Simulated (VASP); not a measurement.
# TaN (Fm-3m) in VASP: vibrations by perturbation theory with PBEsol

Aim: the vibrations by perturbation theory of TaN with PBEsol.

All numbers are computed with VASP 6.6.1; they aren't measurements. Logs are shortened: lines on timing, memory, paths and dates and some standing lists are left out, and cuts for length are marked.

## Step 1: The cell of the first run

The structure is cubic, space group Fm-3m (No. 225). Conventional cell: a = 4.376 Å, b = 4.376 Å, c = 4.376 Å, α = 90.00°, β = 90.00°, γ = 90.00°. Ta (site symmetry m-3m) has 6 N at 2.19 Å within 2.9 Å. Within 2.9 Å of N (site symmetry m-3m) lie 6 Ta at 2.19 Å.

## Step 2: Vibrations by perturbation theory, PBEsol

Input file INCAR:

```
SYSTEM = TaN
PREC = Accurate ; ENCUT = 520
EDIFF = 1E-8 ; ISMEAR = 0
SIGMA = 0.15 ; LREAL = .False.
LASPH = .True. ; NELM = 80
ALGO = Normal ; ISIF = 2
LWAVE = .False. ; LCHARG = .True.
GGA = PS ; IBRION = 8
NSW = 1
```

Input file KPOINTS:

```
Automatic mesh
0
Gamma
  24 24 24
  0 0 0
```

Input file POSCAR:

```
TaN
1.0
    0.0000000000      2.1878447036      2.1878447036
    2.1878447036      0.0000000000      2.1878447036
    2.1878447036      2.1878447036      0.0000000000
Ta N
1 1
Direct
    0.5000000000      0.5000000000      0.5000000000
    0.0000000000      0.0000000000      0.0000000000
```

Potentials or basis: VASP PAW PBE potentials, release 64 (Ta_pv, N).

Command:

```console
> cat potpaw_PBE.64/Ta_pv/POTCAR potpaw_PBE.64/N/POTCAR > POTCAR
> mpirun -np 1 vasp_std > vasp.out
```

OUTCAR:

```text
SYSTEM = TaN
   PREC = Accurate
   ENCUT = 520
   EDIFF = 1E-8
   ISMEAR = 0
   LREAL = .False.
   LASPH = .True.
   NELM = 80
   ISIF = 2
   GGA = PS
   IBRION = 8
   NSW = 1

 ion  position               nearest neighbor table
   1  0.500  0.500  0.500-   2 2.19   2 2.19   2 2.19   2 2.19   2 2.19   2 2.19
   2  0.000  0.000  0.000-   1 2.19   1 2.19   1 2.19   1 2.19   1 2.19   1 2.19

  LATTYP: Found a face centered cubic cell.
 ALAT       =     4.3756894072

  Lattice vectors:

 A1 = (   0.0000000000,   2.1878447036,   2.1878447036)
 A2 = (   2.1878447036,   0.0000000000,   2.1878447036)
 A3 = (   2.1878447036,   2.1878447036,   0.0000000000)

Analysis of symmetry for initial positions (statically):
=====================================================================
 Subroutine PRICEL returns:
 Original cell was already a primitive cell.

 Routine SETGRP: Setting up the symmetry group for a
 face centered cubic supercell.

 Subroutine GETGRP returns: Found 48 space group operations
 (whereof 48 operations were pure point group operations)
 out of a pool of 48 trial point group operations.

The static configuration has the point symmetry O_h .

Analysis of symmetry for dynamics (positions and initial velocities):
=====================================================================
 Subroutine PRICEL returns:
 Original cell was already a primitive cell.

 Routine SETGRP: Setting up the symmetry group for a
 face centered cubic supercell.

 Subroutine GETGRP returns: Found 48 space group operations
 (whereof 48 operations were pure point group operations)
 out of a pool of 48 trial point group operations.

The dynamic configuration has the point symmetry O_h .

 Subroutine INISYM returns: Found 48 space group operations
 (whereof 48 operations are pure point group operations),
 and found     1 'primitive' translations

----------------------------------------------------------------------------------------

                                     Primitive cell

  volume of cell :      20.9450

  direct lattice vectors                    reciprocal lattice vectors
     0.000000000  2.187844704  2.187844704    -0.228535416  0.228535416  0.228535416
     2.187844704  0.000000000  2.187844704     0.228535416 -0.228535416  0.228535416
     2.187844704  2.187844704  0.000000000     0.228535416  0.228535416 -0.228535416

  length of vectors
     3.094079652  3.094079652  3.094079652     0.395834952  0.395834952  0.395834952

  position of ions in fractional coordinates (direct lattice)
     0.500000000  0.500000000  0.500000000
     0.000000000  0.000000000  0.000000000

  ion indices of the primitive-cell ions
   primitive index   ion index
                 1           1
                 2           2

----------------------------------------------------------------------------------------

 KPOINTS: Automatic mesh

Automatic generation of k-mesh.
 Grid dimensions read from file:
 generate k-points for:   24   24   24

 Generating k-lattice:

  Cartesian coordinates                     Fractional coordinates (reciprocal lattice)
    -0.009522309  0.009522309  0.009522309     0.041666667  0.000000000  0.000000000
     0.009522309 -0.009522309  0.009522309     0.000000000  0.041666667  0.000000000
     0.009522309  0.009522309 -0.009522309     0.000000000  0.000000000  0.041666667

  Length of vectors
     0.016493123  0.016493123  0.016493123

  Shift w.r.t. Gamma in fractional coordinates (k-lattice)
     0.000000000  0.000000000  0.000000000
[... 77 lines left out ...]
   LHFCALC =     F    Hartree Fock is set to
   AEXX    =    0.0000 exact exchange contribution
   IVDW    =     0    specifies the selected vdW correction
   LEPSILON=     F    determine dielectric tensor
   LRPA    =     F    only Hartree local field effects (RPA)
 non-spin polarized calculation
 Gauss-broadening in eV      SIGMA  =   0.15
  energy-cutoff  :      520.00
  volume of cell :       20.94
 maximum number of plane-waves:       588
   NGX = 11   NGY = 11   NGZ = 11

--------------------------------------- Ionic step        1  -------------------------------------------

 number of electron      16.0000001 magnetization

 Free energy of the ion-electron system (eV)
  ---------------------------------------------------
  ext. energy  EPLUGINS =         0.00000000
  ---------------------------------------------------
  free energy    TOTEN  =       -23.21625607 eV

  energy without entropy =      -23.20611767  energy(sigma->0) =      -23.21118687

 E-fermi :   9.5459     XC(G=0): -13.6726

 val. band max:        9.5431377613   @ k =   0.2500   0.0833   0.0000
 cond. band min:       9.5539302939   @ k =   0.2083   0.1250   0.0000
 fundamental gap:      0.0107925326
 Fermi energy:         9.5458501689

 k-point     1 :       0.0000    0.0000    0.0000
  band No.  band energies     occupation
      1     -26.1290      2.00000
      2     -26.1290      2.00000
      3     -26.1290      2.00000
      4      -9.3831      2.00000
      5       5.7121      2.00000
      6       5.7121      2.00000
      7       5.7121      2.00000
      8       7.3765      2.00000
      9       7.3765      2.00000
     10       7.3765      2.00000
     11       9.5771      0.76805
     12       9.5771      0.76805
[... 331 lines left out ...]
 k-point    24 :       0.4583    0.0417    0.0000
  band No.  band energies     occupation
      1     -27.0093      2.00000
      2     -26.2211      2.00000
      3     -26.2206      2.00000
      4      -6.3765      2.00000
      5      -0.7493      2.00000
      6       1.9117      2.00000
      7       1.9828      2.00000
      8      10.7398      0.00000
      9      11.4552      0.00000
     10      11.4778      0.00000
     11      13.9492      0.00000
     12      16.7286      0.00000

 [... further k-points ...]
[... 5 lines left out ...]
  --------------------------------------------------------------------------------------
  -------------------------------------------------------------------------------------
  Total        0.1328962      0.1328962      0.1328962      0.0000000      0.0000000      0.0000000
  in kB       10.1658481     10.1658481     10.1658481      0.0000000      0.0000000      0.0000000
  external PRESSURE =      10.1658481 kB  Pullay stress =       0.0000000 kB

 VOLUME and BASIS-vectors are now :
 -----------------------------------------------------------------------------
  energy-cutoff  :      520.00
  volume of cell :       20.94
      direct lattice vectors                 reciprocal lattice vectors
     0.000000000  2.187844704  2.187844704    -0.228535416  0.228535416  0.228535416
     2.187844704  0.000000000  2.187844704     0.228535416 -0.228535416  0.228535416
     2.187844704  2.187844704  0.000000000     0.228535416  0.228535416 -0.228535416

 POSITION                                       TOTAL-FORCE (eV/Angst)
 -----------------------------------------------------------------------------------
      2.18784      2.18784      2.18784         0.000000     -0.000000     -0.000000
      0.00000      0.00000      0.00000        -0.000000      0.000000      0.000000
 -----------------------------------------------------------------------------------
    total drift:                                0.000000     -0.000000     -0.000000

  FREE ENERGIE OF THE ION-ELECTRON SYSTEM (eV)
  ---------------------------------------------------
  free  energy   TOTEN  =       -23.2162560661 eV

  energy  without entropy=      -23.2061176697  energy(sigma->0) =      -23.21118687

[... ionic steps 2 to 3 ...]

--------------------------------------- Ionic step        4  -------------------------------------------

------------------------ aborting loop because EDIFF is reached ----------------------------------------

[... ionic steps 5 to 6 ...]

--------------------------------------- Ionic step        7  -------------------------------------------

 Free energy of the ion-electron system (eV)
  ---------------------------------------------------
  ---------------------------------------------------
  free energy    TOTEN  =        -0.23360156 eV

  energy without entropy =       -0.23360156

------------------------ aborting loop because EDIFF is reached ----------------------------------------

 INTERNAL STRAIN TENSOR  FOR ION    2  DIRECTION 1   (eV/Angst):
 -----------------------------------------------------------------------------
     0.03796  0.00000 -0.00000
    -0.00000 -0.01662  0.00000
    -0.00000  0.00000 -0.01662

 INTERNAL STRAIN TENSOR FOR ION    2 for displacements in x,y,z  (eV/Angst):
          X           Y           Z          XY          YZ          ZX
  --------------------------------------------------------------------------------
  x     0.00000     0.00000     0.00000     0.00000     0.00000     0.00000
  y     0.00000     0.00000     0.00000     0.00000     0.00000     0.00000
  z     0.00000     0.00000     0.00000     0.00000     0.00000     0.00000

 SECOND DERIVATIVES (NOT SYMMETRIZED)
 ------------------------------------
               1X          1Y          1Z          2X          2Y          2Z
  1X    -8.086877    0.000000    0.000000    8.086877    0.000000    0.000000
  1Y     0.000000   -8.086877    0.000000    0.000000    8.086877    0.000000
  1Z     0.000000    0.000000   -8.086877    0.000000    0.000000    8.086877
  2X     8.084299    0.000000    0.000000   -8.084299    0.000000    0.000000
  2Y     0.000000    8.084299    0.000000    0.000000   -8.084299    0.000000
  2Z     0.000000    0.000000    8.084299    0.000000    0.000000   -8.084299

 Eigenvectors and eigenvalues of the dynamical matrix
 ----------------------------------------------------

   1 f  =   12.330508 THz    77.474868 2PiTHz  411.301481 cm-1    50.994861 meV
             X         Y         Z           dx          dy          dz
      2.187845  2.187845  2.187845     0.000000    0.268030    0.000000
      0.000000  0.000000  0.000000     0.000000   -0.963411    0.000000
[... 21 lines left out ...]
   6 f/i=    0.000508 THz     0.003189 2PiTHz    0.016930 cm-1     0.002099 meV
             X         Y         Z           dx          dy          dz
      2.187845  2.187845  2.187845     0.000000   -0.963411    0.000000
      0.000000  0.000000  0.000000     0.000000   -0.268030    0.000000

--------------------------------------------------------------------------------------------------------

 ELASTIC MODULI CONTR FROM IONIC RELAXATION (kBar)
 Direction    XX          YY          ZZ          XY          YZ          ZX
 --------------------------------------------------------------------------------
 XX           0.0000      0.0000      0.0000      0.0000      0.0000      0.0000
 YY           0.0000      0.0000      0.0000      0.0000      0.0000      0.0000
 ZZ           0.0000      0.0000      0.0000      0.0000      0.0000      0.0000
 XY           0.0000      0.0000      0.0000      0.0000      0.0000      0.0000
 YZ           0.0000      0.0000      0.0000      0.0000      0.0000      0.0000
 ZX           0.0000      0.0000      0.0000      0.0000      0.0000      0.0000
 --------------------------------------------------------------------------------
```

Run time: 5.1 min. Hardware: 1 thread of Intel Xeon Platinum 8488C (Sapphire Rapids), shared host; peak memory 0.68 GiB.

What came out:

| Quantity | Value |
| --- | --- |
| Highest phonon frequency at Γ | 411 cm⁻¹ |

Phonon frequencies in cm⁻¹ (negative: imaginary):
```csv
q point,frequencies
"(0.000, 0.000, 0.000)",0 0 0 411 411 411
```

Caveat: the cell stands under pressure or tension, which shifts response properties; the PAW data sets were made with another functional, which shifts forces and pressure a little; spin-orbit coupling is left out, which moves the levels of the heavy elements.

A second look at the settings:

There is a warning in the output of the VASP run above:

```
Your highest band is occupied at some k-points! Unless you are
performing a calculation for an insulator or semiconductor, without
unoccupied bands, you have included TOO FEW BANDS!! Please increase
the parameter NBANDS in file INCAR to ensure that the highest band
is unoccupied at all k-points. It is always recommended to include
a few unoccupied bands to accelerate the convergence of
molecular-dynamics runs (even for insulators or semiconductors),
since the presence of unoccupied bands improves wavefunction
prediction and helps to suppress 'band-crossings'.
```

With 12 bands the highest one wasn't always empty. A run without an empty band can't tell whether further states should be occupied, and if they should, its results are off.

So the calculation was run again with this line in the INCAR, and nothing else changed:

```
NBANDS = 18
```

The warning no longer appears.

|  | first run | second run |
| --- | --- | --- |
| lowest mode of the calculated cell (cm⁻¹) | 0 | 0 |
| highest mode of the calculated cell (cm⁻¹) | 411 | 411 |

Here the values hardly move, which could only be known by checking.

Both runs used VASP 6.6.1, the later one in a build with local bug fixes. The second took 8.5 min on one core of an Intel Xeon 6975P-C, on a shared host.
